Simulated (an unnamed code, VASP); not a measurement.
# Cross-check of WO2 between VASP and the unnamed code, part 2 of 2

Aim: how closely do two programs agree when they are given the same cell, functional and k mesh? The cell is taken from a series of runs on this material, whose earlier steps may have relaxed, scaled, displaced or heated it; both programs get it as it stands. Other levels of theory on this material are compared in a session of their own.

VASP 6.6.1 and the unnamed code.

So far: Set-up; VASP: zone-centre phonons, LDA.

**3. The unnamed code: zone-centre phonons, LDA**

Level of this step: the unnamed code beside VASP: Kohn-Sham DFT, plane waves, LDA (unnamed code).

The unnamed code runs on its PAW soft_1 files.

The same cell, functional (in two slightly different forms) and mesh now go to the unnamed code, which takes its cutoff from its data sets.

Input file input.yaml:

```yaml
crystal:
  lattice:
    - [2.708944212, 0.0, 0.0]
    - [-1.354472106, 2.346014505, 0.0]
    - [0.0, 0.0, 28.7]
  atoms:
    - { symbol: W, position: [0.3333333333, 0.6666666667, 0.3484320557] }
    - { symbol: O, position: [0.6666666667, 0.3333333333, 0.3917114154] }
    - { symbol: O, position: [0.6666666667, 0.3333333333, 0.3051526961] }
  periodic: [true, true, false]
kpoints:
  mp_grid: { grid: [12, 12, 1] }
hamiltonian:
  xc: lda
  pseudopotentials: { kind: paw, paw: { folder: soft_1 }, xc_functional: pbe }
scf:
  occupations: { method: fixed }
output:
  eigenvalues: true
phonons:
  method: dfpt
```

The run is started by

```
$ dft run input.yaml --threads 4 --pin off --max-ram 16384MiB --backend cpu --events-out ev --progress --plain --runs-dir out
```

Numbers of over 12 decimals in the logs are rounded to 6 here.

Log:

```text
Warning: crystal.symmetry: narrowed to the stabiliser of the run's FFT grids — unitary ops 12 → 6. A phonons.method: dfpt run fills in the rows of the dynamical matrix that it does not solve by its symmetry operations, which is exact only for operations that map its FFT grids onto themselves: filled in by any other, the frequencies could depend on the order in which like atoms are typed, or, by more than the grids' own error, on where the crystal sits among the grids' points. Excluded: 6 operations. The run can therefore solve more perturbations, solve them on more k-points, or both, and cost more. [rest of the remark cut]
Engine: dft, aarch64-unknown-linux-gnu
Pseudopotentials: kind: paw
Pseudopotential: W, paw, valence charge 14, recommended cutoff 420 eV (normal), soft_1/W.paw
Pseudopotential: O, paw, valence charge 6, recommended cutoff 420 eV (normal), soft_1/O.paw
Functional definition: SPW92
  exchange = slater_x
  correlation = pw_c
Crystal: 3 atoms, lattice volume = 182.395 Å³
Basis set: ecut = 420 eV, 3605 PW (Γ), exchange–correlation on 40×40×384 points (8 copies of the dense FFT grid, shifted against one another)
Bands: 17, of which v1, the nominal top of the filled ones, is band 13 counted from 1 (12 counted from 0)
Symmetry: 12 space group operations
k-points: 43 of 144 (irreducible under 2 space group operations, time reversal used)
Non-local potential: W, projectors of the file, l = 0: 3, l = 1: 2, l = 2: 2, l = 3: 1
Non-local potential: O, projectors of the file, l = 0: 2, l = 1: 2, l = 2: 1
PAW form: soft (Blöchl's): semilocal exchange-correlation on the pseudo side does not see the compensation charge
PAW frozen core: W, regenerated for the run's functional, and the local potential with it (the file was generated under x = pbe(κ = 0.804, μ = 0.219515), c = pbe(β = 0.066725))
PAW frozen core: O, regenerated for the run's functional, and the local potential with it (the file was generated under x = pbe(κ = 0.804, μ = 0.219515), c = pbe(β = 0.066725))
PAW one-centre angular grid: W, 590 points (default); XC on 64 Gauss nodes
PAW one-centre angular grid: O, 110 points (default); XC on 64 Gauss nodes
Initial density: superposition of atomic densities (neutral atoms: chi_scale 0, normalization atom)
Initial wavefunctions: pseudopotential atomic-orbital guess
Functional: x = slater, c = lda
SCF iter   1: F=—  HF=-11243.978800 eV  |F-HF|=—  |Δ(HF+E_count)|=         —  Δρ=6.69e-2  dr2=8.18e0  ethr=3.10e-3  ⟨swp⟩=7.7  Hψ=5227  notcnv=0  defer=72
preconditioner: auto → Resta (q_TF=auto, 1.972 Å⁻¹)  ε∞=1.7  [insulator: Δε(μ)=2.241 eV  Ē_g=13.864 eV  n_scr=18 (ndim 8)  ℏωp=11.7 eV  f_vac=0.799  ε∞_Penn≈1.7  vacuum switching on, ρ_ref=1.4e-2 e/Å³]
SCF iter   2: F=—  HF=-11242.998117 eV  |F-HF|=—  |Δ(HF+E_count)|=   9.81e-1  Δρ=5.23e-2  dr2=4.99e0  ethr=3.10e-3  ⟨swp⟩=6.6  Hψ=3239  notcnv=0  defer=80
SCF iter   3: F=—  HF=-11242.049727 eV  |F-HF|=—  |Δ(HF+E_count)|=   9.48e-1  Δρ=1.20e-2  dr2=1.48e-1  ethr=3.10e-3  ⟨swp⟩=4.8  Hψ=2513  notcnv=0  defer=70
SCF iter   4: F=—  HF=-11242.012351 eV  |F-HF|=—  |Δ(HF+E_count)|=   3.74e-2  Δρ=2.49e-3  dr2=1.19e-2  ethr=5.68e-4  ⟨swp⟩=4.0  Hψ=1882  notcnv=0  defer=84
SCF iter   5: F=—  HF=-11242.010429 eV  |F-HF|=—  |Δ(HF+E_count)|=   1.92e-3  Δρ=5.64e-4  dr2=8.19e-4  ethr=4.59e-5  ⟨swp⟩=4.0  Hψ=1810  notcnv=0  defer=86
SCF iter   6: F=—  HF=-11242.010248 eV  |F-HF|=—  |Δ(HF+E_count)|=   1.81e-4  Δρ=1.84e-4  dr2=7.13e-5  ethr=3.15e-6  ⟨swp⟩=4.3  Hψ=1927  notcnv=0  defer=86
SCF iter   7: F=—  HF=-11242.010225 eV  |F-HF|=—  |Δ(HF+E_count)|=   2.32e-5  Δρ=1.70e-5  dr2=5.20e-7  ethr=2.74e-7  ⟨swp⟩=4.0  Hψ=1714  notcnv=0  defer=86
SCF iter   8: F=—  HF=-11242.010325 eV  |F-HF|=—  |Δ(HF+E_count)|=   1.00e-4  Δρ=3.36e-6  dr2=2.41e-8  ethr=2.00e-9  ⟨swp⟩=4.3  Hψ=1906  notcnv=0  defer=84
SCF iter   9: F=—  HF=-11242.010325 eV  |F-HF|=—  |Δ(HF+E_count)|=   5.73e-9  Δρ=1.14e-6  dr2=3.22e-9  ethr=9.27e-11  ⟨swp⟩=3.4  Hψ=1587  notcnv=0  defer=84
SCF iter  10: F=-11242.010325 eV  HF=-11242.010325 eV  |F-HF|=6.18e-11  |Δ(HF+E_count)|=  5.75e-10  Δρ=1.17e-7  dr2=1.57e-11  ethr=1.00e-12  ⟨swp⟩=19.2  Hψ=9144  notcnv=0
SCF 1 converged in 10 iterations: F = -11242.010325 eV  dr2 = 1.57e-11
  greatest PAW one-centre occupation: 0.999 electrons in one spin orbital (limit 2), on the W atom at site 0 (counted from 0), in its partial waves of l = 0
DFPT response loops at Γ: preconditioner auto → none (the input reference at scf.mixing.eps_inf says where Resta's filter doesn't serve); β = 0.50; Broyden in place of MSR1
SCF converged after 10 iterations
Free energy (F): -11242.010325 eV
Harris-Foulkes:  -11242.010325 eV  (|F-HF|=6.18e-11)
Internal energy: -11242.010325 eV  (E = F + TS)
E sigma→0 (E₀):  -11242.010325 eV
Fermi energy:    -6.975312 eV
--- Per-component energies (eV) ---
  E_band       = -714.825363
  E_kinetic    = 763.682663
  E_local      = -59607.622966  (includes V_loc(G=0)·N_el)
  E_nonlocal   = 88.956766
  E_hartree    = 29355.251531
  E_xc         = -408.196511
  E_vxc        = -414.417680  (∫ρ·V_xc dr)
  E_paw        = -8627.914643  (= ΣΔE_a)
  E_vpaw       = -255.928933  (= ΣTr[D̂ρ^β])
  E_aug_tail   = 0.001774  (compensation charges beyond the density's cutoff)
  E_ewald      = 27193.353968
  E_core_change = 0.477092  (= ΣΔE_core)
  E_smearing   = -0.000000  (= −TS)
  E_closure    = 0.000000  (closes the sum)
  Σ components = -11242.010325   (vs F -11242.010325, Δ=0.00e0)
--- Band table (eV; the first three rows and the last of 43) ---
  k-point 0: bands = [... 9 lower, -11.1714, -11.1714, -10.6039, -6.9753, -4.6918, -4.6918, -3.2398, -3.2398]
  k-point 1: bands = [... 9 lower, -11.6199, -11.3323, -10.2944, -7.1658, -4.6442, -4.6201, -3.3719, -3.0299]
  k-point 2: bands = [... 9 lower, -12.1228, -11.7335, -10.0926, -7.7861, -4.4569, -4.3137, -3.4637, -2.5011]
  k-point 42: bands = [... 9 lower, -11.9830, -11.5503, -10.3603, -8.9426, -3.9148, -1.8937, -1.8077, -1.2934]
--- Phonons (Γ-DFPT): 6 representative perturbations + reference, on 43 of 144 k-points (Σ response iterations 30) ---
  ASR residual: 1.778e-4 → 0.000e0 eV/Å²; symmetrization residual: 1.091e-5 eV/Å²
  The last average, over the group as it would stand without the narrowing to the FFT grids, took up to 1.050e-6 eV/Å² of the zone centre's force constants
  ASR residual per site (eV/Å²): 1.78e-4 7.42e-5 7.19e-5
  Γ frequencies (cm⁻¹): 0.00 0.00 0.00 529.76 529.76 546.68 546.68 739.43 765.44
  non-analytic LO–TO correction: not included (Born effective charges unavailable; polar crystals: no LO–TO splitting at Γ)
```

The job ended after 22 s (4 threads of Arm Neoverse V2, shared host; peak memory 0.7 GiB).

In the SCF lines HF is the Harris–Foulkes energy and dr2 the Hartree energy of the density residual, in eV; the loop may stop once dr2 is under the threshold and the program's other checks hold. Hψ counts applications of the Hamiltonian.

**4. Side by side**

Known differences besides the potentials themselves: the two LDA forms differ slightly; fixed occupations in the unnamed code, narrow Gaussian smearing in VASP; the unnamed code cuts the interaction across the vacuum, VASP repeats the sheet with a dipole correction (LDIPOL); the data sets hold 26 valence electrons in the unnamed code (on its PAW soft_1 files) and 18 in VASP; the cutoff is 420 eV in the unnamed code and 600 eV in VASP; VASP's log shows a relativistic correction to its local exchange, the unnamed code's none. Total energies have different zeros and are not compared.

Both answers:

| quantity | unnamed code | VASP | difference |
| --- | --- | --- | --- |
| frequency 9 of the sorted lists (cm⁻¹) | 765.4 | 816.6 | -51.1 |

That frequency is where the two lists differ most. Here are all the zone-centre modes by rising frequency (cm⁻¹; imaginary ones negative). Three are rigid translations and should lie at zero:

| program | modes |
| --- | --- |
| unnamed code | 0.0, 0.0, 0.0, 529.8, 529.8, 546.7, 546.7, 739.4, 765.4 |
| VASP | -25.7, -0.1, -0.1, 544.7, 544.7, 563.6, 563.6, 757.0, 816.6 |

Not compared: the zone-centre modes one by one (VASP has an acoustic mode far from zero). Where the cell holds vacuum, a pressure given here is an average over it and none of the material.

**5. Results**

```json
{
  "difference in frequency 9 of the sorted lists (zone-centre phonons, LDA)": "-51 cm⁻¹"
}
```

The difference in frequency 9 of the sorted lists is -51 cm⁻¹ (zone-centre phonons, LDA). The data sets hold unlike numbers of valence electrons (26 in the unnamed code and 18 in VASP), so part of the differences may come from the potentials. What causes the difference of the zone-centre phonons, LDA pair stays open here. 5 further pairs of this series are not shown here. How closely two codes agree says nothing of how well the functional describes the real material.

**Going back: the dipole correction in a response run**

The run discussed here is shown in an earlier part, not in this one.

The input of VASP's phonon run of WO2 at LDA with 60.80 Å³ of cell an atom combines linear response (IBRION = 8) with the dipole correction (LDIPOL). VASP doesn't warn of that, but in this version the combination can spoil the modes that move atoms along the normal. The modes show it: a free slab can be moved in any direction at no cost, so three of them must be zero, yet only two lie within 10 cm⁻¹ of zero.

The rerun leaves the dipole correction out. Changes to INCAR:

```diff
-LDIPOL = .TRUE.
-IDIPOL = 3
-DIPOL = 0.5 0.5 0.348
-LVHAR = .TRUE.
```

The runs of the test:

| run | LDIPOL |
| --- | --- |
| first run | on |
| rerun | off |
| finite displacements | on |

The modes in cm⁻¹, with imaginary ones negative and each column sorted, so that a row need not be the same vibration throughout:

| no. | first run | rerun | finite displacements | unnamed code, unchanged |
| --- | --- | --- | --- | --- |
| 1 | -25.7 | -0.1 | 0.0 | 0.0 |
| 2 | -0.1 | -0.1 | 0.0 | 0.0 |
| 3 | -0.1 | -0.1 | 0.0 | 0.0 |
| 4 | 544.7 | 544.7 | 544.9 | 529.8 |
| 5 | 544.7 | 544.7 | 544.9 | 529.8 |
| 6 | 563.6 | 563.6 | 563.6 | 546.7 |
| 7 | 563.6 | 563.6 | 563.6 | 546.7 |
| 8 | 757.0 | 755.9 | 755.3 | 739.4 |
| 9 | 816.6 | 776.8 | 777.4 | 765.4 |

Finite displacements (IBRION = 6) are an independent check, and do work with the dipole correction. Row by row, the rerun and that check differ by at most 0.7 cm⁻¹. Differences are taken before rounding. The first run was on 2 MPI ranks of Intel Xeon 6975P-C (Granite Rapids), shared host. The new runs used another build of VASP 6.6.1, on 2 MPI ranks of AMD EPYC (Zen 3) in a virtual machine, shared host.

Row by row, the first run and the rerun differ most at no. 1 (-25.7 against -0.1 cm⁻¹) and no. 9 (816.6 against 776.8 cm⁻¹). Row by row, the rerun and the unnamed code differ most at no. 6 (563.6 against 546.7 cm⁻¹), no. 7 (563.6 against 546.7 cm⁻¹) and no. 8 (755.9 against 739.4 cm⁻¹). These values supersede the first ones. Other numbers and conclusions above still rest on the first settings, and may be off too.

[Lines on the potential files, build, host, timing and source positions are cut from VASP's logs without a mark.]

[Logs are printed without paths, hosts, clocks, repeated set-up lines and the standing remarks that a program may print on its own settings, such as how far it seeks lower states.]

[Hosts, paths, dates, database ids (printed as entryN), source tags and the programs' standing remarks are cut or masked in the printed files.]

[VASP runs that did not converge can be left out without a line of their own.]
